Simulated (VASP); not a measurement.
Cr:

```
Cr
1.0
     3.34007    0.00000    0.00000
    -1.67003    2.89258    0.00000
     0.00000    0.00000    5.51111
Cr
4
Direct
  0.33333 0.66667 0.43750
  0.66667 0.33333 0.93750
  0.66667 0.33333 0.56250
  0.33333 0.66667 0.06250
```

This isn't the form of Cr at room conditions, which is bcc.

| Property | Result |
| --- | --- |
| Program | VASP 6.6.1 |
| Task | relaxation of cell and atoms |
| Functional | PBE |
| Potentials or basis | VASP PAW PBE potentials, release 64 (Cr_pv) |
| Cutoff | 600 eV |
| k mesh | 6 × 6 × 4 |
| Occupations | gaussian, width 0.1 eV |
| Spin | no spin polarisation |

At the start: pressure 35.6 GPa; volume 13.31 Å³/atom.

**Question.** How do energy, volume and symmetry change on relaxing?

**Answer.** Over 33 steps the energy falls by 1733.1 meV/atom and the volume is 12.09 Å³/atom (-9.2 %); space group P6_3/mmc (No. 194, to 0.1 Å) before and after.

The path:
| step | energy change (eV) | largest force (eV/Å) | pressure (GPa) | volume (Å³) |
| --- | --- | --- | --- | --- |
| 1 | 0.0000 | 0.7163 | 35.62 | 53.25 |
| 2 | -0.5384 | 0.1992 | -14.39 | 79.46 |
| 3 | -1.2156 | 0.4318 | -0.57 | 66.37 |
| 4 | -1.2155 | 0.4372 | -0.11 | 66.08 |
| 5 | -1.2685 | 0.4605 | -0.34 | 66.02 |
| 6 | -1.4931 | 0.4479 | -1.51 | 65.77 |
| 7 | -2.1416 | 0.3337 | -4.53 | 65.08 |
| 8 | -2.3512 | 6.0659 | 7.71 | 62.94 |
| 9 | -2.4533 | 1.1574 | -3.25 | 64.41 |
| 10 | -2.6387 | 2.7017 | 0.57 | 63.72 |
| 11 | -2.6324 | 3.1068 | 1.49 | 63.61 |
| 12 | -2.8303 | 2.6624 | -0.84 | 63.65 |
| 13 | -3.3187 | 1.6002 | -7.06 | 63.74 |
| 14 | -3.9771 | 0.3244 | -15.94 | 63.84 |
| 15 | -4.7767 | 0.5346 | -25.44 | 63.71 |
| 16 | -5.4877 | 0.6407 | -26.73 | 62.23 |
| 17 | -6.1316 | 0.0039 | -9.95 | 56.00 |
| 18 | -6.1407 | 0.1241 | -7.38 | 55.33 |
| 19 | -6.3042 | 0.4633 | -5.23 | 54.58 |
| 20 | -6.3997 | 0.8741 | -2.32 | 53.60 |
| 21 | -6.4065 | 0.9930 | -1.20 | 53.26 |
| 22 | -6.4898 | 1.0369 | -1.85 | 52.63 |
| 23 | -6.7147 | 0.5657 | -1.64 | 50.79 |
| 24 | -6.1974 | 1.2371 | 18.84 | 47.16 |
| 25 | -6.7132 | 0.4854 | -0.43 | 50.41 |
| 26 | -6.8138 | 0.1263 | -1.48 | 49.85 |
| 27 | -6.8689 | 0.2714 | -1.46 | 49.37 |
| 28 | -6.9305 | 0.1066 | 0.28 | 48.36 |
| 29 | -6.9306 | 0.0253 | 0.75 | 48.19 |
| 30 | -6.9311 | 0.0663 | 0.66 | 48.27 |
| 31 | -6.9319 | 0.0029 | -0.57 | 48.51 |
| 32 | -6.9319 | 0.0186 | -0.30 | 48.45 |
| 33 | -6.9322 | 0.0050 | 0.16 | 48.37 |

Final structure:
```
Cr
1.0
     2.60817    0.00000    0.00000
    -1.30409    2.25874    0.00000
     0.00000    0.00000    8.21090
Cr
4
Cartesian
  0.0000 1.5058 3.1129
  1.3041 0.7529 7.2184
  1.3041 0.7529 5.0980
  0.0000 1.5058 0.9925
```

Caveat: the k points lie up to 0.46 Å⁻¹ apart in the final cell; the highest band isn't always empty, so the run may have too few bands; a cell axis changed by over 15 % at a fixed basis, so the end point is rough; the run has no spin polarisation.

The PBE cell relaxation behind this (4 atoms in its input) took 15 min of wall time on one MPI rank of Intel Xeon Platinum 8488C (Sapphire Rapids). Command: `mpirun -np 1 vasp_std > vasp.out`. The host was shared with other jobs, which can slow a run.

Checking the settings:

There is a warning in the output of the VASP run above:

```
Your highest band is occupied at some k-points! Unless you are
performing a calculation for an insulator or semiconductor, without
unoccupied bands, you have included TOO FEW BANDS!! Please increase
the parameter NBANDS in file INCAR to ensure that the highest band
is unoccupied at all k-points. It is always recommended to include
a few unoccupied bands to accelerate the convergence of
molecular-dynamics runs (even for insulators or semiconductors),
since the presence of unoccupied bands improves wavefunction
prediction and helps to suppress 'band-crossings'.
```

With 28 bands the highest one wasn't always empty. A run without an empty band can't tell whether further states should be occupied, and if they should, its results are off.

So the calculation was run again with this line in the INCAR, and nothing else changed:

```
NBANDS = 40
```

The warning no longer appears.

|  | first run | second run |
| --- | --- | --- |
| relaxed volume per atom (Å³) | 12.09 | 12.10 |
| relaxed length of the first cell vector (Å) | 2.608 | 2.612 |
| relaxed length of the third cell vector (Å) | 8.211 | 8.193 |

Here the values hardly move, which could only be known by checking.

Both runs used VASP 6.6.1, the later one in a build with local bug fixes. The second took 22 min on one core of an Intel Xeon Platinum 8375C, on a shared host.
